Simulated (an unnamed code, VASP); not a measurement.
**TiSe2 in two plane-wave programs**

Wanted: the spread between two codes on one cell, functional and k mesh. The cell is taken from a series of runs on this material, whose earlier steps may have relaxed, scaled, displaced or heated it; both programs get it as it stands.

Method: plane waves, with VASP 6.6.1 beside it; PBEsol, in the unnamed code.

**1. The starting structure**

The cell holds 3 atoms: 1 Ti and 2 Se. Cell: a = 3.466 Å, b = 3.466 Å, c = 29.927 Å, α = 90.0°, β = 90.0°, γ = 120.0°. Vacuum lies along c.

**2. The unnamed code: zone-centre phonons, PBEsol**

The unnamed code runs on its PAW soft_1 files.

Second derivatives magnify differences that forces hide, and they need a tight electronic threshold.

input.yaml

```yaml
crystal:
  lattice:
    - [3.466020114, 0.0, 0.0]
    - [-1.733010057, 3.0016614687, 0.0]
    - [0.0, 0.0, 29.9272]
  atoms:
    - { symbol: Ti, position: [0.0, 0.0, 0.3341441899] }
    - { symbol: Se, position: [0.3333333333, 0.6666666667, 0.3859768077] }
    - { symbol: Se, position: [0.6666666667, 0.3333333333, 0.2823115721] }
  periodic: [true, true, false]
kpoints:
  mp_grid: { grid: [15, 15, 1] }
hamiltonian:
  xc: pbesol
  pseudopotentials: { kind: paw, paw: { folder: soft_1 }, xc_functional: pbe }
scf:
  occupations: { method: methfessel_paxton, width: 0.2 }
output:
  eigenvalues: true
phonons:
  method: dfpt
```

Command:

```console
> dft run input.yaml --threads 4 --pin off --max-ram 16384MiB --backend cpu --events-out ev --progress --plain --runs-dir out
```

Numbers of over 12 decimals in the logs are rounded to 6 here.

Output:

```text
Warning: crystal.symmetry: narrowed to the stabiliser of the run's FFT grids — unitary ops 12 → 6. A phonons.method: dfpt run fills in the rows of the dynamical matrix that it does not solve by its symmetry operations, which is exact only for operations that map its FFT grids onto themselves: filled in by any other, the frequencies could depend on the order in which like atoms are typed, or, by more than the grids' own error, on where the crystal sits among the grids' points. Excluded: 6 operations. The run can therefore solve more perturbations, solve them on more k-points, or both, and cost more. [rest of the remark cut]
Engine: dft, aarch64-unknown-linux-gnu
Pseudopotentials: kind: paw
Pseudopotential: Ti, paw, valence charge 12, recommended cutoff 420 eV (normal), soft_1/Ti.paw
Pseudopotential: Se, paw, valence charge 16, recommended cutoff 420 eV (normal), soft_1/Se.paw
Functional definition: PBEsol
  exchange = pbesol_x
  correlation = pbesol_c
Crystal: 3 atoms, lattice volume = 311.357 Å³
Basis set: ecut = 420 eV, 6059 PW (Γ), exchange–correlation on 48×48×432 points (8 copies of the dense FFT grid, shifted against one another)
Bands: 27, of which v1, the nominal top of the filled ones, is band 22 counted from 1 (21 counted from 0)
Symmetry: 12 space group operations
k-points: 64 of 225 (irreducible under 2 space group operations, time reversal used)
Non-local potential: Ti, projectors of the file, l = 0: 3, l = 1: 2, l = 2: 3, l = 3: 1
Non-local potential: Se, projectors of the file, l = 0: 2, l = 1: 2, l = 2: 3, l = 3: 1
PAW form: soft (Blöchl's): semilocal exchange-correlation on the pseudo side does not see the compensation charge
PAW frozen core: Ti, regenerated for the run's functional, and the local potential with it (the file was generated under x = pbe(κ = 0.804, μ = 0.219515), c = pbe(β = 0.066725))
PAW frozen core: Se, regenerated for the run's functional, and the local potential with it (the file was generated under x = pbe(κ = 0.804, μ = 0.219515), c = pbe(β = 0.066725))
PAW one-centre angular grid: Ti, 590 points (default); XC on 64 Gauss nodes
PAW one-centre angular grid: Se, 590 points (default); XC on 64 Gauss nodes
Initial density: superposition of atomic densities (neutral atoms: chi_scale 0, normalization atom)
Initial wavefunctions: pseudopotential atomic-orbital guess
Functional: x = pbesol(κ = 0.804, μ = 0.123457), c = pbesol(β = 0.046)
SCF iter   1: F=—  HF=-13326.240423 eV  |F-HF|=—  |Δ(HF+E_count)|=         —  Δρ=2.23e-2  dr2=1.97e0  ethr=3.10e-3  ⟨swp⟩=11.6  Hψ=10241  notcnv=0
preconditioner: auto → LDOS  [metal: Δε(μ)=0.057 eV  Ē_g=7.715 eV  σ=0.200 eV  W_gap=0.23  n_scr=18 (ndim 8)  ℏωp=8.4 eV  f_vac=0.764  D(μ)=0.63/eV (n_scr^D=4)  β→1.0]
SCF iter   2: F=—  HF=-13326.530145 eV  |F-HF|=—  |Δ(HF+E_count)|=   2.90e-1  S|Δr|=    0.00e0  Δρ=2.46e-2  dr2=2.78e0  ethr=3.10e-3  ⟨swp⟩=4.0  Hψ=4803  notcnv=0  defer=6
SCF iter   3: F=—  HF=-13325.663966 eV  |F-HF|=—  |Δ(HF+E_count)|=   8.66e-1  S|Δr|=    0.00e0  Δρ=2.78e-3  dr2=4.41e-2  ethr=3.10e-3  ⟨swp⟩=3.5  Hψ=3674  notcnv=0  defer=6
SCF iter   4: F=—  HF=-13325.686227 eV  |F-HF|=—  |Δ(HF+E_count)|=   2.23e-2  S|Δr|=    0.00e0  Δρ=3.32e-3  dr2=1.02e-1  ethr=1.00e-4  ⟨swp⟩=3.1  Hψ=4036  notcnv=0  defer=6
SCF iter   5: F=—  HF=-13325.673185 eV  |F-HF|=—  |Δ(HF+E_count)|=   1.30e-2  S|Δr|=    0.00e0  Δρ=8.47e-4  dr2=1.10e-3  ethr=1.00e-4  ⟨swp⟩=2.7  Hψ=2643  notcnv=0  defer=6
SCF iter   6: F=—  HF=-13325.672635 eV  |F-HF|=—  |Δ(HF+E_count)|=   5.49e-4  S|Δr|=    0.00e0  Δρ=2.09e-4  dr2=1.98e-4  ethr=2.49e-6  ⟨swp⟩=2.9  Hψ=3363  notcnv=0  defer=6
SCF iter   7: F=—  HF=-13325.672602 eV  |F-HF|=—  |Δ(HF+E_count)|=   3.28e-5  S|Δr|=    0.00e0  Δρ=5.09e-5  dr2=1.66e-5  ethr=4.49e-7  ⟨swp⟩=3.0  Hψ=3490  notcnv=0  defer=6
SCF iter   8: F=—  HF=-13325.672591 eV  |F-HF|=—  |Δ(HF+E_count)|=   1.16e-5  S|Δr|=    0.00e0  Δρ=1.93e-5  dr2=1.54e-6  ethr=3.77e-8  ⟨swp⟩=3.0  Hψ=3748  notcnv=0  defer=6
SCF iter   9: F=—  HF=-13325.672646 eV  |F-HF|=—  |Δ(HF+E_count)|=   5.53e-5  S|Δr|=    0.00e0  Δρ=1.29e-6  dr2=7.53e-9  ethr=3.50e-9  ⟨swp⟩=4.0  Hψ=3797  notcnv=0  defer=6
SCF iter  10: F=—  HF=-13325.672646 eV  |F-HF|=—  |Δ(HF+E_count)|=   2.13e-8  S|Δr|=    0.00e0  Δρ=1.79e-7  dr2=7.52e-11  ethr=1.71e-11  ⟨swp⟩=3.8  Hψ=3062  notcnv=0  defer=6
SCF iter  11: F=-13325.672646 eV  HF=-13325.672646 eV  |F-HF|=5.73e-10  |Δ(HF+E_count)|=   3.72e-9  S|Δr|=    0.00e0  Δρ=4.70e-8  dr2=3.57e-12  ethr=1.00e-12  ⟨swp⟩=14.0  Hψ=12259  notcnv=0
SCF 1 converged in 11 iterations: F = -13325.672646 eV  dr2 = 3.57e-12
  greatest PAW one-centre occupation: 1.000 electrons in one spin orbital (limit 2), on the Se atom at site 2 (counted from 0), in its partial waves of l = 2
DFPT response loops at Γ: preconditioner auto → none (partly filled bands, converged f_vac=0.772); β = 0.50; Broyden in place of MSR1
SCF converged after 11 iterations
Stability not checked: this state was not tested for a lower state beside it, because cold or Methfessel-Paxton smearing, or corrected tetrahedra, fill the levels in a way that the test cannot read (fill_not_monotonic; see scf.lower_state_search)
Free energy (F): -13325.672646 eV
Harris-Foulkes:  -13325.672646 eV  (|F-HF|=5.73e-10)
Internal energy: -13325.674462 eV  (E = F + TS)
E sigma→0 (E₀):  -13325.673100 eV
Entropy (-TS):   0.001816 eV (0.605 meV/atom)
Fermi energy:    -5.320408 eV
Step filling:    the computed levels leave a gap of 0.0000 eV = 0.0 smearing widths at the electron count; against every level under it full and every level over it empty, smearing changes F+E_penalty+E_count by +0.226 meV and its σ→0 estimate by -0.228 meV
--- Per-component energies (eV) ---
  E_band       = -1578.090173
  E_kinetic    = 501.821225
  E_local      = -104821.809220  (includes V_loc(G=0)·N_el)
  E_nonlocal   = -644.629470
  E_hartree    = 52131.573047
  E_xc         = -284.922670
  E_vxc        = -326.282170  (∫ρ·V_xc dr)
  E_paw        = -5188.890097  (= ΣΔE_a)
  E_vpaw       = -550.336111  (= ΣTr[D̂ρ^β])
  E_aug_tail   = -0.000789  (compensation charges beyond the density's cutoff)
  E_ewald      = 44979.027223
  E_core_change = 2.156288  (= ΣΔE_core)
  E_smearing   = 0.001816  (= −TS)
  E_closure    = 0.000000  (closes the sum)
  Σ components = -13325.672646   (vs F -13325.672646, Δ=0.00e0)
--- Band table (eV; the first three rows and the last of 64) ---
  k-point 0: bands = [... 18 lower, -7.4400, -6.8537, -4.7932, -4.7932, -4.6592, -4.6592, -4.5218, -1.5967, ... 1 higher]
  k-point 1: bands = [... 18 lower, -7.4259, -6.6339, -5.4075, -5.1788, -4.6681, -4.3018, -4.2195, -1.8907, ... 1 higher]
  k-point 2: bands = [... 18 lower, -7.3928, -6.4341, -6.3067, -5.5971, -4.7489, -3.9742, -3.9729, -2.3905, ... 1 higher]
  k-point 63: bands = [... 18 lower, -8.2049, -7.9703, -7.7500, -7.0209, -4.3888, -3.9263, -3.5335, -2.7078, ... 1 higher]
--- Phonons (Γ-DFPT): 6 representative perturbations + reference, on 64 of 225 k-points (Σ response iterations 32) ---
  ASR residual: 1.831e-5 → 0.000e0 eV/Å²; symmetrization residual: 1.070e-5 eV/Å²
  The last average, over the group as it would stand without the narrowing to the FFT grids, took up to 2.489e-6 eV/Å² of the zone centre's force constants
  ASR residual per site (eV/Å²): 1.80e-5 1.83e-5 4.33e-6
  Γ frequencies (cm⁻¹): 0.00 0.00 0.00 136.90 136.90 141.57 141.57 194.55 308.35
  non-analytic LO–TO correction: not included (Born effective charges unavailable; polar crystals: no LO–TO splitting at Γ)
```

Run time: 3.6 min. Hardware: 4 threads of Arm Neoverse N1, shared host; peak memory 2 GiB.

(Continued in part 2 of 2.)

[Lines on the potential files, build, host, timing and source positions are cut from VASP's logs without a mark.]

[Logs are printed without paths, hosts, clocks, repeated set-up lines and the standing remarks that a program may print on its own settings, such as how far it seeks lower states.]

[Hosts, paths, dates, database ids (printed as entryN), source tags and the programs' standing remarks are cut or masked in the printed files.]

[VASP runs that did not converge can be left out without a line of their own.]
